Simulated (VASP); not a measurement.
# CdTe: GW quasiparticle gap

Wanted: how far GW moves the Kohn-Sham levels of CdTe. The cell is of the zinc-blende type, one of the forms listed for this formula. The start is a cell from a database of measured crystal structures.

Program: VASP 6.6.1. Level of theory: LDA; plane waves and PAW (Te_GW, Cd_GW), in the first sound run; inputs show where later runs differ. Results are calculated unless marked as measured.

Report form: the programs' logs are mostly left out.

The database entry behind the starting cell differs from later determinations by our own check (an axis about 1.1 % short against later determinations), so it need not match the best structure at ambient conditions.

### 1. Set-up

Symmetry: F-43m, No. 216, cubic system. Conventional cell: a = 6.410 Å, b = 6.410 Å, c = 6.410 Å, α = 90.00°, β = 90.00°, γ = 90.00°. Te has 4 Cd at 2.78 Å nearest. Nearest to Cd lie 4 Te at 2.78 Å. Farther neighbours and most contacts between anions are not listed.

### 2. Ground state

The orbitals come from a self-consistent LDA run with a tight EDIFF and a narrow smearing. KPOINTS_OPT adds the bands along a path, which shows whether the mesh holds the band edges.

INCAR

```
SYSTEM = CdTe
PREC = Accurate
ENCUT = 300
EDIFF = 1E-08
NELM = 100
ISMEAR = 0
SIGMA = 0.01
LREAL = .FALSE.
ALGO = Normal
GGA = CA
NBANDS = 15
LORBIT = 11
LWAVE = .TRUE.
LCHARG = .FALSE.
KPAR = 8
```

POSCAR

```
CdTe
1.0
    0.0000000000      3.2050000000      3.2050000000
    3.2050000000      0.0000000000      3.2050000000
    3.2050000000      3.2050000000      0.0000000000
Te Cd
1 1
Direct
    0.7500000000      0.7500000000      0.7500000000
    0.0000000000      0.0000000000      0.0000000000
```

KPOINTS

```
Automatic mesh
0
Gamma
6 6 6
0 0 0
```

KPOINTS_OPT

```
Line mode
12
Line-mode
Reciprocal
  0.00000000   0.00000000   0.00000000 GAMMA
  0.50000000   0.00000000   0.50000000 X

  0.50000000   0.00000000   0.50000000 X
  0.50000000   0.25000000   0.75000000 W

  0.50000000   0.25000000   0.75000000 W
  0.37500000   0.37500000   0.75000000 K

  0.37500000   0.37500000   0.75000000 K
  0.00000000   0.00000000   0.00000000 GAMMA

  0.00000000   0.00000000   0.00000000 GAMMA
  0.50000000   0.50000000   0.50000000 L

  0.50000000   0.50000000   0.50000000 L
  0.62500000   0.25000000   0.62500000 U

  0.62500000   0.25000000   0.62500000 U
  0.50000000   0.25000000   0.75000000 W

  0.50000000   0.25000000   0.75000000 W
  0.50000000   0.50000000   0.50000000 L

  0.50000000   0.50000000   0.50000000 L
  0.37500000   0.37500000   0.75000000 K

  0.62500000   0.25000000   0.62500000 U
  0.50000000   0.00000000   0.50000000 X
```

Potentials, in the order of the species: Te_GW and Cd_GW (LDA family, release 64).

Started as:

```bash
$ mpirun -np 8 vasp_std
```

The job ended after 12 s (8 MPI ranks of AMD EPYC 7R43, shared host; peak memory 1.1 GiB).

This step gave:

- free energy (TOTEN): -6.082 eV
- Fermi energy: 3.509 eV
- pressure: -0.09004 GPa
- least gap on mesh and path: 0.6425 eV
- least direct gap on mesh and path: 0.6425 eV

The highest empty bands on the path are converged less tightly, to about 0.1 eV. The electronic bands at the labelled points (eV, zero at the valence-band top; v1 is the highest filled band, c1 the lowest empty one):

```
          point     v4     v3     v2     v1    c1    c2    c3    c4
              Γ  -8.11   0.00   0.00   0.00  0.64  4.49  4.49  4.49
0.45 of the way  -8.09  -2.55  -1.04  -1.04  2.87  3.19  6.17  6.17
              X  -7.59  -4.55  -2.01  -2.01  2.37  2.55  8.79  9.16
0.45 of the way  -7.55  -4.50  -2.22  -2.18  2.99  3.12  7.64  7.66
              W  -7.49  -4.42  -2.49  -2.39  4.27  4.55  5.46  6.16
0.45 of the way  -7.51  -4.43  -2.66  -2.03  3.47  4.48  6.17  6.67
              K  -7.54  -4.45  -2.75  -1.67  2.74  4.45  7.27  7.45
0.45 of the way  -8.00  -3.41  -1.83  -0.58  2.89  4.94  5.24  5.37
              Γ  -8.11   0.00   0.00   0.00  0.64  4.49  4.49  4.49
0.45 of the way  -8.11  -2.61  -0.41  -0.41  1.88  5.02  5.02  5.05
              L  -7.74  -4.69  -0.84  -0.84  1.68  5.10  5.10  6.86
0.45 of the way  -7.67  -4.55  -1.92  -1.13  2.71  4.63  5.80  6.93
              U  -7.54  -4.45  -2.75  -1.67  2.74  4.45  7.27  7.45
0.45 of the way  -7.52  -4.44  -2.69  -1.94  3.27  4.47  6.39  6.81
              W  -7.49  -4.42  -2.49  -2.39  4.27  4.55  5.46  6.16
0.45 of the way  -7.62  -4.46  -2.34  -1.46  3.33  4.43  5.90  7.30
              L  -7.74  -4.69  -0.84  -0.84  1.68  5.10  5.10  6.86
0.45 of the way  -7.67  -4.55  -1.92  -1.13  2.71  4.63  5.80  6.93
              K  -7.54  -4.45  -2.75  -1.67  2.74  4.45  7.27  7.45
      jump to U  -7.54  -4.45  -2.75  -1.67  2.74  4.45  7.27  7.45
0.45 of the way  -7.56  -4.51  -2.37  -1.90  2.54  3.22  7.97  8.40
              X  -7.59  -4.55  -2.01  -2.01  2.37  2.55  8.79  9.16
```

Of the projections kept (Te, Cd), the largest for each band there; the rest of the weight can lie on other orbitals:

```
point       v4       v3       v2       v1       c1       c2       c3       c4
    Γ  Cd 1.00  Te 0.83  Te 0.83  Te 0.83  Cd 0.55  Cd 0.68  Cd 0.68  Cd 0.68
    X  Cd 0.86  Cd 0.54  Te 0.79  Te 0.79  Cd 0.58  Cd 0.57  Te 0.82  Te 0.55
    W  Cd 0.86  Cd 0.53  Te 0.75  Te 0.77  Te 0.59  Te 0.75  Cd 0.63  Cd 0.51
    K  Cd 0.86  Cd 0.53  Te 0.75  Te 0.78  Cd 0.57  Te 0.63  Te 0.59  Te 0.57
    Γ  Cd 1.00  Te 0.83  Te 0.83  Te 0.83  Cd 0.55  Cd 0.68  Cd 0.68  Cd 0.68
    L  Cd 0.91  Te 0.56  Te 0.80  Te 0.80  Cd 0.60  Cd 0.57  Cd 0.57  Te 0.70
```

The cell has a gap of 0.642 eV on mesh and path. Spin-orbit coupling is left out, which can shift or reorder these edges.

### 3. Empty bands, pseudo set GW light

The next step needs empty bands that the ground-state run didn't converge, so the Hamiltonian is diagonalised exactly for NBANDS bands, in a single step. LOPTICS writes the k-derivatives of the orbitals (WAVEDER), which give the long-wavelength limit of the screening.

INCAR

```
SYSTEM = CdTe
PREC = Accurate
ENCUT = 300
ISMEAR = 0
SIGMA = 0.01
LREAL = .FALSE.
GGA = CA
NBANDS = 424
ALGO = Exact
NELM = 1
LWAVE = .TRUE.
LCHARG = .FALSE.
LOPTICS = .TRUE.
NEDOS = 1000
CSHIFT = 0.1
```

POSCAR is that of step 2.

KPOINTS is that of step 2.

Started as:

```bash
$ mpirun -np 8 vasp_std
```

The job ended after 11 s (8 MPI ranks; peak memory 1 GiB; 78 s of CPU time).

The gap is read at the computed k points alone, so it is an upper bound if they miss the band edges.

Numbers from this step:

| Property | Result |
| --- | --- |
| gap on the k-mesh | 0.6425 eV |
| least direct gap on the k-mesh | 0.6425 eV |

WAVECAR now holds 424 bands for 18 electrons. Its independent-particle dielectric tensor has xx, yy, zz = 17.6, 17.6, 17.6 on this mesh, which isn't tested for convergence in mesh or bands and lacks local fields.

### 4. G0W0, pseudo set GW light

This step: G0W0 on LDA; plane waves and PAW (Te_GW, Cd_GW) (VASP 6.6.1).

G0W0 keeps orbitals and screening fixed and shifts each of the lowest NBANDSGW levels once.

INCAR

```
SYSTEM = CdTe
PREC = Accurate
ENCUT = 300
ISMEAR = 0
SIGMA = 0.01
LREAL = .FALSE.
GGA = CA
NBANDS = 424
ALGO = EVGW0
NELMGW = 1
ENCUTGW = 200
NOMEGA = 48
PRECFOCK = Fast
NBANDSGW = 24
LWAVE = .FALSE.
LCHARG = .FALSE.
```

POSCAR is that of step 3.

KPOINTS is that of step 3.

Started as:

```bash
$ mpirun -np 8 vasp_std
```

The job ended after 23 min (8 MPI ranks; peak memory 4.6 GiB).

This step gave:

```
quasiparticle gap on the mesh                 : 1.534 eV
smallest direct quasiparticle gap on the mesh : 1.534 eV
gap of the starting orbitals on the mesh      : 0.6425 eV
```

GW takes the gap from 0.642 to 1.534 eV. Spin-orbit coupling is left out. The value holds for 424 bands, ENCUTGW = 200 eV and this mesh, and isn't shown to be converged in them.

### 5. Another starting point

This step: LDA; plane waves and PAW (Te_GW, Cd_sv_GW) (VASP 6.6.1).

To see what the semicore shells do, the chain is made again with data sets that hold them, at their higher cutoff. A small SIGMA keeps every occupation at zero or full.

INCAR

```
SYSTEM = CdTe
PREC = Accurate
ENCUT = 380
EDIFF = 1E-08
NELM = 100
ISMEAR = 0
SIGMA = 0.01
LREAL = .FALSE.
ALGO = Normal
GGA = CA
NBANDS = 19
LORBIT = 11
LWAVE = .TRUE.
LCHARG = .FALSE.
KPAR = 8
```

POSCAR is that of step 4.

KPOINTS is that of step 4.

Potentials, in the order of the species: Te_GW and Cd_sv_GW (LDA family, release 64).

Started as:

```bash
$ mpirun -np 8 vasp_std
```

It took 5.2 s on 8 MPI ranks; peak memory 1.1 GiB; 36 s of CPU time.

Numbers from this step:

```
free energy (TOTEN)            : -6.046 eV
Fermi energy                   : 3.769 eV
pressure                       : -0.4533 GPa
gap on the k-mesh              : 0.6414 eV
least direct gap on the k-mesh : 0.6414 eV
```

The run ends at a pressure of -0.45 GPa.

### 6. Empty bands, pseudo set GW

The empty bands are made again, for the run that follows.

INCAR

```
SYSTEM = CdTe
PREC = Accurate
ENCUT = 380
ISMEAR = 0
SIGMA = 0.01
LREAL = .FALSE.
GGA = CA
NBANDS = 424
ALGO = Exact
NELM = 1
LWAVE = .TRUE.
LCHARG = .FALSE.
LOPTICS = .TRUE.
NEDOS = 1000
CSHIFT = 0.1
```

POSCAR is that of step 5.

KPOINTS is that of step 5.

Started as:

```bash
$ mpirun -np 8 vasp_std
```

Elapsed: 19 s, on 8 MPI ranks; peak memory 1.4 GiB.

### 7. G0W0, pseudo set GW

This step: G0W0 on LDA; plane waves and PAW (Te_GW, Cd_sv_GW) (VASP 6.6.1).

INCAR

```
SYSTEM = CdTe
PREC = Accurate
ENCUT = 380
ISMEAR = 0
SIGMA = 0.01
LREAL = .FALSE.
GGA = CA
NBANDS = 424
ALGO = EVGW0
NELMGW = 1
ENCUTGW = 200
NOMEGA = 48
PRECFOCK = Fast
NBANDSGW = 24
LWAVE = .FALSE.
LCHARG = .FALSE.
```

POSCAR is that of step 6.

KPOINTS is that of step 6.

Started as:

```bash
$ mpirun -np 8 vasp_std
```

It took 38 min on 8 MPI ranks; peak memory 5.5 GiB.

This step gave:

```yaml
quasiparticle_gap_on_the_mesh: 1.946 eV
smallest_direct_quasiparticle_gap_on_the_mesh: 1.946 eV
gap_of_the_starting_orbitals_on_the_mesh: 0.6414 eV
```

GW takes the gap from 0.641 to 1.946 eV. That is +412 meV against G0W0 on LDA with the lighter data sets. Spin-orbit coupling is left out. The value holds for 424 bands, ENCUTGW = 200 eV and this mesh, and isn't shown to be converged in them. VASP warns that the automatic setting of its frequency mesh failed and advises more k points, so the value is in doubt.

### 8. Summary

This step: GW series: G0W0 on LDA, G0W0 on LDA, semicore data sets; plane waves and PAW (VASP 6.6.1).

Derived from the runs above.

Cost is wall time times ranks on a shared host, with the step that makes the empty bands. GW runs:

```
                          level  bands  ENCUTGW (eV)  NOMEGA  k mesh  starting gap (eV)  quasiparticle gap (eV)  direct gap (eV)  cost (core minutes)
                    G0W0 on LDA    424           200      48   6x6x6             0.6425                   1.534            1.534                189.3
G0W0 on LDA, semicore data sets    424           200      48   6x6x6             0.6414                   1.946            1.946                307.1
```

### 9. Summary of results

| Property | Result |
| --- | --- |
| G0W0 on LDA (Te_GW and Cd_GW), 424 bands, ENCUTGW 200 eV, NOMEGA 48, mesh 6×6×6 | 0.642 → 1.534 eV |
| G0W0 on LDA (Te_GW and Cd_sv_GW), 424 bands, ENCUTGW 200 eV, NOMEGA 48, mesh 6×6×6 | 0.641 → 1.946 eV |

In words: G0W0 gives a quasiparticle gap of 1.534 eV on the mesh, 0.89 eV over the LDA gap on the same mesh. On mesh and path the starting valence top lies at Γ and the conduction bottom at Γ, so the starting gap is direct. Both points lie on the GW mesh. One-shot gaps: 1.534 eV from LDA and 1.946 eV from LDA with semicore data sets. The starting gaps span 0.00 eV and the one-shot gaps 0.41 eV. Bands, response cutoff and mesh weren't tested for convergence. The exchange of the semicore shells in Cd_sv_GW enters in full, while their correlation needs a response cutoff well above 200 eV, so that run isn't converged and its gap can overshoot. Spin-orbit coupling is left out; with Te and Cd in the cell it can split or shift band edges, by an amount that depends on which atoms form them and isn't tested here. VASP warned that the automatic setting of its frequency mesh failed, and advised more k points, in G0W0 on LDA (1 of 2 runs). Those values are in doubt. Not tabulated here, as repeats of values shown or as unfit to read for their mesh, reference level or band range: eps2 curves (empty bands); eps1 curves and static values (empty bands); gaps (empty bands).

### A fault in the set-up: too few frequencies

The log of the run of step 7 holds a warning that should have been acted on:

```text
 -----------------------------------------------------------------------------
|                                                                             |
|           W    W    AA    RRRRR   N    N  II  N    N   GGGG   !!!           |
|           W    W   A  A   R    R  NN   N  II  NN   N  G    G  !!!           |
|           W    W  A    A  R    R  N N  N  II  N N  N  G       !!!           |
|           W WW W  AAAAAA  RRRRR   N  N N  II  N  N N  G  GGG   !            |
|           WW  WW  A    A  R   R   N   NN  II  N   NN  G    G                |
|           W    W  A    A  R    R  N    N  II  N    N   GGGG   !!!           |
|                                                                             |
|     Automatic setting of frequency mesh for GW failed. Frequency mesh       |
|     properly not suitable for determining QP energies. Consider             |
|     increasing number of kpoints.                                           |
|                                                                             |
 -----------------------------------------------------------------------------
```

NOMEGA = 48 has to cover frequencies up to 319 eV, and near 10 eV its points are 1.39 eV apart. Its first step, 1.49 eV, is too large beside a starting gap of 0.64 eV. The warning suggests more k points, but the grid itself can be refined on the same mesh. A coarse grid also brings a wide broadening, because the default CSHIFT goes as OMEGAMAX/NOMEGA, and that shifts the quasiparticle levels.

The rerun takes more frequencies, sets the end of the grid's dense part (OMEGAMAX), and fixes CSHIFT so that grid and broadening can be tested one at a time. After a fresh ground state and empty bands, the GW step runs with these changes:

```diff
-NOMEGA = 48
+NOMEGA = 384
+MAXMEM = 1400
+OMEGAMAX = 30
+CSHIFT = 0.2
```

MAXMEM only caps each rank's memory. Started by `mpirun -np 8 vasp_std`, it gives these band edges in OUTCAR:

```text
 k-point   1 :       0.0000    0.0000    0.0000
  band No.  KS-energies  QP-energies   sigma(KS)   V_xc(KS)     V^pw_x(r,r')   Z            occupation Imag(sigma)
    ...
     13       3.5983       3.1223     -13.3282     -12.6868     -14.2517       0.7422       2.0000       0.0487
     14       4.2397       4.6102     -10.5462     -11.0284      -6.9633       0.7683       0.0000      -0.0798
```

One finer run alone wouldn't show convergence, so it is part of a series:

| run | NOMEGA | OMEGAMAX (eV) | CSHIFT (eV) | spacing near 10 eV (eV) | grid warning | gap (eV) | wall time |
| --- | --- | --- | --- | --- | --- | --- | --- |
| first run | 48 | default | default | 1.39 | yes | 1.946 | 38 min |
| the same again | 48 | default | default | 1.39 | yes | 1.946 | 23 min |
| test | 192 | 30 | 0.4 | 0.25 | no | 1.552 | 28 min |
| test | 192 | 30 | 0.2 | 0.25 | no | 1.503 | 25 min |
| rerun | 384 | 30 | 0.2 | 0.15 | no | 1.488 | 27 min |
| test | 384 | 30 | 0.1 | 0.15 | no | 1.457 | 27 min |

Doubling the grid from 192 to 384 points moves the gap by 15 meV, and the warning is gone. Halving the broadening from 0.4 to 0.2 eV moves it by 50 meV, and halving it again by 31 meV. So the frequency integration is still uncertain by about 0.08 eV. Differences are taken before rounding. The first run was on 8 MPI ranks of AMD EPYC 7R43 (Zen 3), shared host. The new runs used another build of VASP 6.6.1, on 8 MPI ranks of AMD EPYC (Zen 3) in a virtual machine, shared host.

Both GW runs, repeated in this way:

| run | first gap (eV) | rerun (eV) | change (eV) | NOMEGA | last doubling (eV) | wall time, on various hosts |
| --- | --- | --- | --- | --- | --- | --- |
| G0W0 on LDA, Te_GW + Cd_GW (step 4) | 1.534 | 1.494 | -0.041 | 48 → 384 | -0.002 | 23 min (8 ranks) → 26 min (8 ranks) |
| G0W0 on LDA, Te_GW + Cd_sv_GW (step 7) | 1.946 | 1.488 | -0.458 | 48 → 384 | -0.015 | 38 min (8 ranks) → 27 min (8 ranks) |

The coarse grids put every gap too high, by 0.04 to 0.46 eV. The reruns' values replace them. The error isn't the same in every run: differences between these gaps change by up to 0.42 eV, so comparisons between the runs should be read from the reruns too. Anything else that rests on VASP's first quasiparticle levels still carries the first grid's error. Convergence in the bands, the response cutoff and the k mesh is a separate matter, which this test doesn't settle.

[Lines on the potential files, build, host, timing and source positions are cut from VASP's logs without a mark.]

[Logs are printed without paths, hosts, clocks, repeated set-up lines and the standing remarks that a program may print on its own settings, such as how far it seeks lower states.]

[Hosts, paths, dates, database ids (printed as entryN), source tags and the programs' standing remarks are cut or masked in the printed files.]

[Pressures printed for these runs are not shown converged in the cutoff: they can be off by several GPa and have the wrong sign.]

[In band tables of VASP the shares of atoms and orbitals are scaled to a sum of 1 inside the atoms' spheres.]
